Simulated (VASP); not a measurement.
# MgO (Fm-3m) in VASP: further runs

The runs below take MgO through single point, relaxation of cell and atoms, with LDA.

All numbers are computed with VASP 6.6.1; they aren't measurements. Logs are shortened: lines on timing, memory, paths and dates and some standing lists are left out, and cuts for length are marked.

**1. The cell of the first run**

The structure is cubic, space group Fm-3m (No. 225). Conventional cell: a = 4.159 Å, b = 4.159 Å, c = 4.159 Å, α = 90.00°, β = 90.00°, γ = 90.00°. Within 2.8 Å of Mg (site symmetry m-3m) lie 6 O at 2.08 Å. Within 2.8 Å of O (site symmetry m-3m) lie 6 Mg at 2.08 Å.

**2. Single point, LDA**

The input, INCAR:

```
SYSTEM = MgO
PREC     = Accurate       ! precision mode
ENCUT    = 520            ! plane-wave cutoff, eV
EDIFF    = 1E-7           ! SCF threshold, eV
ISMEAR   = 0              ! smearing method
SIGMA    = 0.01           ! smearing width, eV
LREAL    = Auto         
LASPH    = .TRUE.         ! aspherical terms in the spheres
NELM     = 80             ! most SCF steps
ALGO     = Normal         ! electronic algorithm
ISIF     = 2              ! what is computed and relaxed
LWAVE    = .FALSE.        ! write WAVECAR
LCHARG   = .FALSE.        ! write CHGCAR
NBANDS   = 86             ! bands
```

The input, KPOINTS:

```
Automatic mesh
0
Gamma
  2 2 2
  0.5 0.5 0.5
```

The input, POSCAR:

```
MgO
1.0
    4.1591586629     -4.1591586629      4.1591586629
   -4.1591586629     -4.1591586629     -4.1591586629
    4.1591586629      4.1591586629     -4.1591586629
Mg O
16 16
Direct
    0.7500000000      0.2500000000      0.0000000000
    0.0000000000      0.2500000000      0.7500000000
    0.0000000000      0.0000000000      0.0000000000
    0.2500000000      0.2500000000      0.5000000000
    0.2500000000      0.0000000000      0.7500000000
    0.2500000000      0.7500000000      0.0000000000
    0.5000000000      0.2500000000      0.2500000000
    0.5000000000      0.0000000000      0.5000000000
    0.5000000000      0.7500000000      0.7500000000
    0.5000000000      0.5000000000      0.0000000000
    0.7500000000      0.0000000000      0.2500000000
    0.7500000000      0.7500000000      0.5000000000
    0.7500000000      0.5000000000      0.7500000000
    0.0000000000      0.7500000000      0.2500000000
    0.0000000000      0.5000000000      0.5000000000
    0.2500000000      0.5000000000      0.2500000000
    0.5000000000      0.2500000000      0.7500000000
    0.7500000000      0.2500000000      0.5000000000
    0.7500000000      0.0000000000      0.7500000000
    0.0000000000      0.2500000000      0.2500000000
    0.0000000000      0.0000000000      0.5000000000
    0.0000000000      0.7500000000      0.7500000000
    0.2500000000      0.2500000000      0.0000000000
    0.2500000000      0.0000000000      0.2500000000
    0.2500000000      0.7500000000      0.5000000000
    0.2500000000      0.5000000000      0.7500000000
    0.5000000000      0.0000000000      0.0000000000
    0.5000000000      0.7500000000      0.2500000000
    0.5000000000      0.5000000000      0.5000000000
    0.7500000000      0.7500000000      0.0000000000
    0.7500000000      0.5000000000      0.2500000000
    0.0000000000      0.5000000000      0.0000000000
```

Potentials or basis: VASP PAW LDA potentials, release 64 (Mg, O).

The run is started by

```console
$ cat potpaw_LDA.64/Mg/POTCAR potpaw_LDA.64/O/POTCAR > POTCAR
$ mpirun -np 1 vasp_std > vasp.out
```

OUTCAR:

```text
SYSTEM = MgO
   PREC = Accurate
   ENCUT = 520
   EDIFF = 1E-7
   ISMEAR = 0
   LREAL = Auto
   LASPH = .TRUE.
   NELM = 80
   ISIF = 2

 ion  position               nearest neighbor table
   1  0.750  0.250  0.000-  17 2.08  19 2.08  20 2.08  27 2.08  31 2.08  32 2.08  14 2.94  16 2.94
                             9 2.94   5 2.94  10 2.94  11 2.94  13 2.94   2 2.94  15 2.94   8 2.94
   2  0.000  0.250  0.750-  18 2.08  19 2.08  21 2.08  23 2.08  26 2.08  32 2.08   6 2.94  10 2.94
                            12 2.94   8 2.94   5 2.94   1 2.94   3 2.94  13 2.94  15 2.94  11 2.94
   3  0.000  0.000  0.000-  19 2.08  20 2.08  22 2.08  23 2.08  24 2.08  30 2.08   7 2.94  16 2.94
                            13 2.94   9 2.94   5 2.94   6 2.94   1 2.94  11 2.94  14 2.94  12 2.94
   4  0.250  0.250  0.500-  17 2.08  20 2.08  21 2.08  24 2.08  26 2.08  29 2.08   9 2.94  13 2.94
                            14 2.94  11 2.94   8 2.94   2 2.94  10 2.94   5 2.94  15 2.94   3 2.94
   5  0.250  0.000  0.750-  17 2.08  21 2.08  22 2.08  23 2.08  25 2.08  27 2.08   1 2.94  10 2.94
                            15 2.94  12 2.94   4 2.94   6 2.94   7 2.94   8 2.94   9 2.94  14 2.94
   6  0.250  0.750  0.000-  22 2.08  24 2.08  26 2.08  27 2.08  28 2.08  32 2.08   7 2.94  11 2.94
                             2 2.94  13 2.94   8 2.94   9 2.94  10 2.94   5 2.94  14 2.94  15 2.94
   7  0.500  0.250  0.250-  18 2.08  23 2.08  24 2.08  27 2.08  29 2.08  31 2.08  12 2.94  15 2.94
                             6 2.94   3 2.94  10 2.94  11 2.94   1 2.94  13 2.94   4 2.94   5 2.94
   8  0.500  0.000  0.500-  17 2.08  18 2.08  19 2.08  24 2.08  25 2.08  28 2.08   2 2.94  13 2.94
                            16 2.94  14 2.94   5 2.94   7 2.94   9 2.94  11 2.94  12 2.94   6 2.94
   9  0.500  0.750  0.750-  19 2.08  25 2.08  26 2.08  27 2.08  29 2.08  30 2.08   1 2.94   3 2.94
[... 17 lines left out ...]
  19  0.750  0.000  0.750-   1 2.08   2 2.08   3 2.08   8 2.08   9 2.08  12 2.08
  20  0.000  0.250  0.250-   1 2.08   3 2.08   4 2.08  11 2.08  15 2.08  16 2.08
  21  0.000  0.000  0.500-   2 2.08   4 2.08   5 2.08  11 2.08  12 2.08  14 2.08
  22  0.000  0.750  0.750-   3 2.08   5 2.08   6 2.08  12 2.08  13 2.08  15 2.08
[... 8 lines left out ...]
  31  0.750  0.500  0.250-   1 2.08   7 2.08  10 2.08  12 2.08  14 2.08  15 2.08
  32  0.000  0.500  0.000-   1 2.08   2 2.08   6 2.08  13 2.08  14 2.08  16 2.08

  LATTYP: Found a body centered cubic cell.
 ALAT       =     8.3183173258

  Lattice vectors:

 A1 = (   4.1591586629,  -4.1591586629,   4.1591586629)
 A2 = (  -4.1591586629,  -4.1591586629,  -4.1591586629)
 A3 = (   4.1591586629,   4.1591586629,  -4.1591586629)

Analysis of symmetry for initial positions (statically):
=====================================================================
 Subroutine PRICEL returns following result:

  LATTYP: Found a face centered cubic cell.
 ALAT       =     4.1591586629

  Lattice vectors:

 A1 = (  -2.0795793315,   0.0000000000,  -2.0795793315)
 A2 = (  -2.0795793314,   2.0795793315,  -0.0000000000)
 A3 = (   0.0000000000,   2.0795793315,  -2.0795793315)

  16 primitive cells build up your supercell.

 Routine SETGRP: Setting up the symmetry group for a
 body centered cubic supercell.

 Subroutine GETGRP returns: Found 48 space group operations
 (whereof 48 operations were pure point group operations)
 out of a pool of 48 trial point group operations.

The static configuration has the point symmetry O_h .

Analysis of symmetry for dynamics (positions and initial velocities):
=====================================================================
 Subroutine PRICEL returns following result:

  LATTYP: Found a face centered cubic cell.
 ALAT       =     4.1591586629

  Lattice vectors:

 A1 = (  -2.0795793315,   0.0000000000,  -2.0795793315)
 A2 = (  -2.0795793314,   2.0795793315,  -0.0000000000)
 A3 = (   0.0000000000,   2.0795793315,  -2.0795793315)

  16 primitive cells build up your supercell.

 Routine SETGRP: Setting up the symmetry group for a
 body centered cubic supercell.

 Subroutine GETGRP returns: Found 48 space group operations
 (whereof 48 operations were pure point group operations)
 out of a pool of 48 trial point group operations.

The dynamic configuration has the point symmetry O_h .

 Subroutine INISYM returns: Found 48 space group operations
 (whereof 48 operations are pure point group operations),
 and found    16 'primitive' translations

----------------------------------------------------------------------------------------

                                     Primitive cell

[... 28 lines left out ...]

  Cartesian coordinates                     Fractional coordinates (reciprocal lattice)
     0.060108310 -0.060108310  0.000000000     0.500000000  0.000000000  0.000000000
     0.000000000 -0.060108310 -0.060108310     0.000000000  0.500000000  0.000000000
     0.060108310  0.000000000 -0.060108310     0.000000000  0.000000000  0.500000000

  Length of vectors
     0.085005988  0.085005988  0.085005988

  Shift w.r.t. Gamma in fractional coordinates (k-lattice)
     0.500000000  0.500000000  0.500000000

 Subroutine IBZKPT returns following result:
 ===========================================

 Found      2 irreducible k-points:

 Following reciprocal coordinates:
            Coordinates               Weight
  0.250000  0.250000  0.250000      2.000000
 -0.250000  0.250000  0.250000      6.000000
   k-points           NKPTS =      2   k-points in BZ     NKDIM =      2   number of bands    NBANDS=     86
   number of dos      NEDOS =    301   number of ions     NIONS =     32
   total plane-waves  NPLWV = 157464
   dimension x,y,z NGX =    54 NGY =   54 NGZ =   54
   dimension x,y,z NGXF=   108 NGYF=  108 NGZF=  108
   ions per type =              16  16
   NGX,Y,Z   is equivalent  to a cutoff of  12.46, 12.46, 12.46 a.u.
   NGXF,Y,Z  is equivalent  to a cutoff of  24.92, 24.92, 24.92 a.u.
 SYSTEM =  MgO
   PREC   = accura    normal or accurate (medium, high low for compatibility)
   ISTART =      0    job   : 0-new  1-cont  2-samecut
   ICHARG =      2    charge: 1-file 2-atom 10-const
   ISPIN  =      1    spin polarized calculation?
   LNONCOLLINEAR =      F non collinear calculations
   LSORBIT =      F    spin-orbit coupling
   LASPH  =      T    aspherical Exc in radial PAW
   ENCUT  =  520.0 eV  38.22 Ry    6.18 a.u.  13.39 13.39 13.39*2*pi/ulx,y,z
   NELM   =     80;   NELMIN=  2; NELMDL= -5     # of ELM steps
   EDIFF  = 0.1E-06   stopping-criterion for ELM
   LREAL  =      T    real-space projection
   EDIFFG = 0.1E-05   stopping-criterion for IOM
   NSW    =      0    number of steps for IOM
   IBRION =     -1    ionic relax: 0-MD 1-quasi-New 2-CG
   NFREE  =      0    steps in history (QN), initial steepest desc. (CG)
   ISIF   =      2    stress and relaxation
   ISYM   =      2    0-nonsym 1-usesym 2-fastsym
   POTIM  = 0.5000    time-step for ionic-motion
   TEBEG  =    0.0;   TEEND  =   0.0 temperature during run
   PSTRESS=    0.0 pullay stress
   NELECT =     128.0000    total number of electrons
   NUPDOWN=      -1.0000    fix difference up-down
   EMIN   =  10.00;   EMAX   =-10.00  energy-range for DOS
   EFERMI =   0.00;   METHOD = LEGACY
   ISMEAR =     0;   SIGMA  =   0.01  broadening in eV -4-tet -1-fermi 0-gaus
   EFERMI_NEDOS =   21; number of points for ismear=-14 and -15
   IALGO  =     38    algorithm
   IMIX   =      4    mixing-type and parameters
     AMIX     =   0.40;   BMIX     =  1.00
     AMIX_MAG =   1.60;   BMIX_MAG =  1.00
  volume/ion in A,a.u.               =       8.99        60.69
  Fermi-wavevector in a.u.,A,eV,Ry     =   1.249643  2.361483 21.246966  1.561608
  Thomas-Fermi vector in A             =   2.383674
   LORBIT       =      0    0 simple, 1 ext, 2 COOP (PROOUT), +10 PAW based schemes
   GGA     = CA    functional components
   LHFCALC =     F    Hartree Fock is set to
   AEXX    =    0.0000 exact exchange contribution
   IVDW    =     0    specifies the selected vdW correction
   LEPSILON=     F    determine dielectric tensor
   LRPA    =     F    only Hartree local field effects (RPA)
 non-spin polarized calculation
 Gauss-broadening in eV      SIGMA  =   0.01
  energy-cutoff  :      520.00
  volume of cell :      287.79
 maximum number of plane-waves:      7747
 NGX is ok and might be reduce to    54
   NGX = 27   NGY = 27   NGZ = 27

 number of electron     128.0000106 magnetization

 Free energy of the ion-electron system (eV)
  ---------------------------------------------------
  ext. energy  EPLUGINS =         0.00000000
  ---------------------------------------------------
  free energy    TOTEN  =      -215.13510117 eV

  energy without entropy =     -215.13510117  energy(sigma->0) =     -215.13510117

 E-fermi :   2.9876     XC(G=0): -11.7761

 val. band max:        2.9254930473   @ k =  -0.2500   0.2500   0.2500
 cond. band min:       9.4060944303   @ k =  -0.2500   0.2500   0.2500
 fundamental gap:      6.4806013830
 Fermi energy:         2.9876361240

 k-point     1 :       0.2500    0.2500    0.2500
  band No.  band energies     occupation
      1     -13.3749      2.00000
      2     -13.3749      2.00000
      3     -13.3749      2.00000
      4     -13.3749      2.00000
      5     -12.4486      2.00000
      6     -12.4486      2.00000
[... 68 lines left out ...]
     75      12.9312      0.00000
     76      12.9312      0.00000

 k-point     2 :      -0.2500    0.2500    0.2500
  band No.  band energies     occupation
      1     -13.7925      2.00000
      2     -13.0331      2.00000
      3     -13.0331      2.00000
      4     -13.0330      2.00000
      5     -13.0330      2.00000
      6     -12.6231      2.00000
[... 68 lines left out ...]
     75      13.0656      0.00000
     76      13.0656      0.00000
 [bands above 76 left out]

------------------------ aborting loop because EDIFF is reached ----------------------------------------

  FORCE on cell =-STRESS in cart. coord.  units (eV):
  Direction    XX          YY          ZZ          XY          YZ          ZX
  --------------------------------------------------------------------------------------
  -------------------------------------------------------------------------------------
  Total       -2.9414700     -2.9414700     -2.9414700      0.0000000      0.0000000      0.0000000
  in kB      -16.3756502    -16.3756502    -16.3756502      0.0000000      0.0000000      0.0000000
  external PRESSURE =     -16.3756502 kB  Pullay stress =       0.0000000 kB

 VOLUME and BASIS-vectors are now :
 -----------------------------------------------------------------------------
  energy-cutoff  :      520.00
  volume of cell :      287.79
      direct lattice vectors                 reciprocal lattice vectors
     4.159158663 -4.159158663  4.159158663     0.120216621 -0.120216621  0.000000000
    -4.159158663 -4.159158663 -4.159158663     0.000000000 -0.120216621 -0.120216621
     4.159158663  4.159158663 -4.159158663     0.120216621  0.000000000 -0.120216621

 POSITION                                       TOTAL-FORCE (eV/Angst)
 -----------------------------------------------------------------------------------
      2.07958     -4.15916      2.07958         0.000000     -0.000000      0.000000
      2.07958      2.07958     -4.15916         0.000000      0.000000      0.000000
      0.00000      0.00000      0.00000        -0.000000      0.000000     -0.000000
      2.07958      0.00000     -2.07958        -0.000000     -0.000000      0.000000
      4.15916      2.07958     -2.07958         0.000000      0.000000      0.000000
     -2.07958     -4.15916     -2.07958        -0.000000     -0.000000     -0.000000
[... 24 lines left out ...]
      2.07958     -4.15916     -0.00000         0.000000      0.000000     -0.000000
     -2.07958     -2.07958     -2.07958        -0.000000      0.000000     -0.000000
 -----------------------------------------------------------------------------------
    total drift:                               -0.000000     -0.000000      0.000000

  FREE ENERGIE OF THE ION-ELECTRON SYSTEM (eV)
  ---------------------------------------------------
  free  energy   TOTEN  =      -215.1351011712 eV

  energy  without entropy=     -215.1351011712  energy(sigma->0) =     -215.13510117
```

Wall time 51 s (1 thread of AMD EPYC 9R45 (Zen 5), shared host); peak memory 0.27 GiB.

What came out:

```
Free energy            : -215.1351 eV
Pressure               : -1.6 GPa
Band gap on the k mesh : 6.48 eV
```

A k mesh can miss the band edges. LDA gaps usually lie below the measured ones, often by a third to a half.

(Continued in part 2 of 3.)
